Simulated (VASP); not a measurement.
The system is Se.

```
CELL_PARAMETERS angstrom
0.02026 2.78462 0.06039
-0.00822 0.11947 5.68499
5.57278 0.04052 -0.00831
ATOMIC_POSITIONS crystal
Se 0.98429 0.24889 0.99575
Se 0.01904 0.75219 0.00603
Se 0.99694 0.24606 0.49268
Se 0.99974 0.75285 0.50554
```

| Property | Result |
| --- | --- |
| Program | VASP 6.6.1 |
| Task | relaxation of cell and atoms |
| Functional | PBE |
| Potentials or basis | VASP PAW PBE potentials, release 64 (Se) |
| Cutoff | 600 eV |
| k mesh | 8 × 4 × 4 |
| Occupations | gaussian, width 0.2 eV |
| Spin | no spin polarisation |

At the start: pressure 2.6 GPa; volume 22.04 Å³/atom.

How do energy, volume and symmetry change on relaxing?

Over 18 steps the energy falls by 16.5 meV/atom and the volume is 22.95 Å³/atom (+4.1 %); space group P-1 (No. 2, to 0.1 Å) before, P4/mmm (No. 123, to 0.1 Å).

The path:
| step | energy change (eV) | largest force (eV/Å) | pressure (GPa) | volume (Å³) |
| --- | --- | --- | --- | --- |
| 1 | 0.0000 | 0.1939 | 2.59 | 88.18 |
| 2 | -0.0238 | 0.1376 | -1.17 | 92.81 |
| 3 | -0.0280 | 0.1435 | -0.19 | 91.47 |
| 4 | -0.0335 | 0.1254 | -0.15 | 91.46 |
| 5 | -0.0467 | 0.0737 | 0.00 | 91.41 |
| 6 | -0.0395 | 0.2235 | 0.68 | 91.24 |
| 7 | -0.0507 | 0.1038 | 0.21 | 91.35 |
| 8 | -0.0536 | 0.0727 | -0.28 | 92.11 |
| 9 | -0.0538 | 0.0662 | -0.43 | 92.36 |
| 10 | -0.0561 | 0.0576 | -0.40 | 92.37 |
| 11 | -0.0600 | 0.0702 | -0.29 | 92.39 |
| 12 | -0.0601 | 0.0591 | -0.33 | 92.39 |
| 13 | -0.0602 | 0.0637 | -0.31 | 92.39 |
| 14 | -0.0624 | 0.0568 | -0.12 | 92.09 |
| 15 | -0.0643 | 0.0447 | 0.26 | 91.56 |
| 16 | -0.0656 | 0.0346 | 0.07 | 91.73 |
| 17 | -0.0658 | 0.0294 | -0.03 | 91.82 |
| 18 | -0.0660 | 0.0228 | -0.02 | 91.81 |

Final structure:
```
Se
1.0
    -0.00393    2.72905   -0.00535
     0.00134   -0.02207    5.89974
     5.70228   -0.00711    0.00123
Se
4
Direct
  0.00167 0.25044 0.00038
  0.99801 0.74948 0.99969
  0.99891 0.25034 0.50026
  0.00141 0.74974 0.49967
```

Caveat: the highest band isn't always empty, so the run may have too few bands.

Time and hardware: the PBE cell relaxation behind this (4 atoms in its input) needed 6.4 min of wall time on one MPI rank of Intel Xeon 6975P-C (Granite Rapids). Command: `mpirun -np 1 vasp_std > vasp.out`. The host was shared, so the time is rough.

Refining the calculation:

There is a warning in the output of the VASP run above:

```
Your highest band is occupied at some k-points! Unless you are
performing a calculation for an insulator or semiconductor, without
unoccupied bands, you have included TOO FEW BANDS!! Please increase
the parameter NBANDS in file INCAR to ensure that the highest band
is unoccupied at all k-points. It is always recommended to include
a few unoccupied bands to accelerate the convergence of
molecular-dynamics runs (even for insulators or semiconductors),
since the presence of unoccupied bands improves wavefunction
prediction and helps to suppress 'band-crossings'.
```

With 16 bands the highest one wasn't always empty. A run without an empty band can't tell whether further states should be occupied, and if they should, its results are off.

So the calculation was run again with this line in the INCAR, all else as before:

```
NBANDS = 23
```

The warning no longer appears.

|  | first run | second run |
| --- | --- | --- |
| relaxed volume per atom (Å³) | 22.95 | 22.95 |
| relaxed length of the first cell vector (Å) | 2.729 | 2.729 |

Here the values hardly move, which could only be known by checking.

Both runs used VASP 6.6.1, the later one in a build with local bug fixes. The second took 11 min on one core of an Intel Xeon 6975P-C, on a shared host.
